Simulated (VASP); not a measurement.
## SiB5: relaxation of cell and atoms with PBE

The system is SiB5.

```
Si B
1.0
     4.32284    0.00000    0.00000
    -2.16142    3.74369    0.00000
     0.00000    0.00000    3.58270
Si B
1 5
Direct
  0.00000 0.00000 0.00000
  0.50000 0.00000 0.50000
  0.50000 0.50000 0.50000
  0.00000 0.50000 0.50000
  0.33333 0.66667 0.00000
  0.66667 0.33333 0.00000
```

The cell was generated, and may not be a known phase.

| Quantity | Value |
| --- | --- |
| Program | VASP 6.6.1 |
| Task | relaxation of cell and atoms |
| Functional | PBE |
| Potentials or basis | VASP PAW PBE potentials, release 64 (Si, B) |
| Cutoff | 500 eV |
| k mesh | 4 × 4 × 5 |
| Occupations | gaussian, width 0.2 eV |
| Spin | no spin polarisation |
| Dipole correction | no |
| Further INCAR settings | ALGO = Normal; EDIFF = 1e-07; IBRION = 2; EDIFFG = -0.08; NSW = 36; ISIF = 3 |

```
Relaxed volume                        : 7.74 Å³/atom
Relaxed cell                          : a = 4.396 Å, b = 4.396 Å, c = 2.776 Å, α = 90.00°, β = 90.00°, γ = 120.00°
Space group after relaxing (to 0.1 Å) : P6/mmm (No. 191)
Energy gained by relaxing             : 425.6 meV/atom
Ionic steps                           : 17
Pressure after relaxing               : 0.4 GPa
```

Stress tensor (GPa, compression positive):
```
 0.66  0.00  0.00
 0.00  0.66  0.00
 0.00  0.00 -0.15
```

Step by step:
```tsv
step	energy change (eV)	largest force (eV/Å)	pressure (GPa)	volume (Å³)
1	0.0000	0.0000	-27.07	57.98
2	-1.4667	0.0000	-4.40	45.33
3	-1.4879	0.0000	0.89	43.99
4	-1.6315	0.0000	2.91	43.67
5	-1.7828	0.0000	7.64	43.24
6	-2.1987	0.0000	17.60	42.22
7	-0.7086	0.0000	51.65	39.46
8	-2.2159	0.0000	20.50	41.93
9	-2.2014	0.0000	23.53	41.65
10	-2.2136	0.0000	22.01	41.78
11	-2.2397	0.0000	21.70	41.92
12	-2.2974	0.0000	21.08	42.34
13	-2.1556	0.0000	20.56	43.10
14	-2.3007	0.0000	20.89	42.47
15	-2.3496	0.0000	18.50	42.85
16	-2.4634	0.0000	11.82	44.03
17	-2.5537	0.0000	0.39	46.46
```

Final structure:
```yaml
crystal:
  lattice:
    - [4.39598, 0.00000, 0.00000]
    - [-2.19799, 3.80703, 0.00000]
    - [0.00000, 0.00000, 2.77593]
  atoms:
    - { symbol: Si, position: [0.00000, 0.00000, 0.00000] }
    - { symbol: B, position: [0.50000, 0.00000, 0.50000] }
    - { symbol: B, position: [0.50000, 0.50000, 0.50000] }
    - { symbol: B, position: [0.00000, 0.50000, 0.50000] }
    - { symbol: B, position: [0.33333, 0.66667, 0.00000] }
    - { symbol: B, position: [0.66667, 0.33333, 0.00000] }
```

Levels at points of the mesh, in eV from the Fermi level:
```
           k point  band 5  band 6  band 7  band 8  band 9  band 10  band 11  band 12  band 13
(0.00, 0.00, 0.00)   -7.53   -7.53   -6.22   -4.14    2.84     3.31     4.01     4.01     4.69
(0.50, 0.00, 0.00)   -2.79   -2.54   -2.42   -2.32   -1.26    -0.35     2.90     3.18     3.65
```

Wall time 2.1 min on 1 thread of Intel Xeon 8481C, on a shared host, peak memory 0.17 GiB.

Caveat: the k points lie up to 0.45 Å⁻¹ apart in the final cell; the volume moved by over 15 % at a fixed basis, so the end points are rough; the highest band isn't always empty, so the run may have too few bands.

Follow-up:

The output of the VASP run above holds a warning:

```
Your highest band is occupied at some k-points! Unless you are
performing a calculation for an insulator or semiconductor, without
unoccupied bands, you have included TOO FEW BANDS!! Please increase
the parameter NBANDS in file INCAR to ensure that the highest band
is unoccupied at all k-points. It is always recommended to include
a few unoccupied bands to accelerate the convergence of
molecular-dynamics runs (even for insulators or semiconductors),
since the presence of unoccupied bands improves wavefunction
prediction and helps to suppress 'band-crossings'.
```

With 13 bands the highest one wasn't always empty. A run without an empty band can't tell whether further states should be occupied, and if they should, its results are off.

So the calculation was run again with this line in the INCAR, all else as before:

```
NBANDS = 19
```

The warning no longer appears.

|  | first run | second run |
| --- | --- | --- |
| energy per atom, σ → 0 (eV) | -5.2672 | -5.2705 |
| relaxed volume per atom (Å³) | 7.74 | 7.76 |
| relaxed length of the first cell vector (Å) | 4.396 | 4.396 |
| relaxed length of the third cell vector (Å) | 2.776 | 2.782 |

With the change the energy per atom falls by 0.0033 eV. As far as this setting goes, the second run's values are the better ones. But the second run ends far from its input cell, whose plane waves it kept, so it should be relaxed again from there. The other settings and the input cell are as before, and weren't tested.

Both runs used VASP 6.6.1, the later one in a build with local bug fixes that don't change this comparison. The second took 68 s on one core of an Intel Xeon 6975P-C, on a shared host.

Command line:

```sh
cat potpaw_PBE.64/Si/POTCAR potpaw_PBE.64/B/POTCAR > POTCAR
mpirun -np 1 vasp_std > vasp.out
```
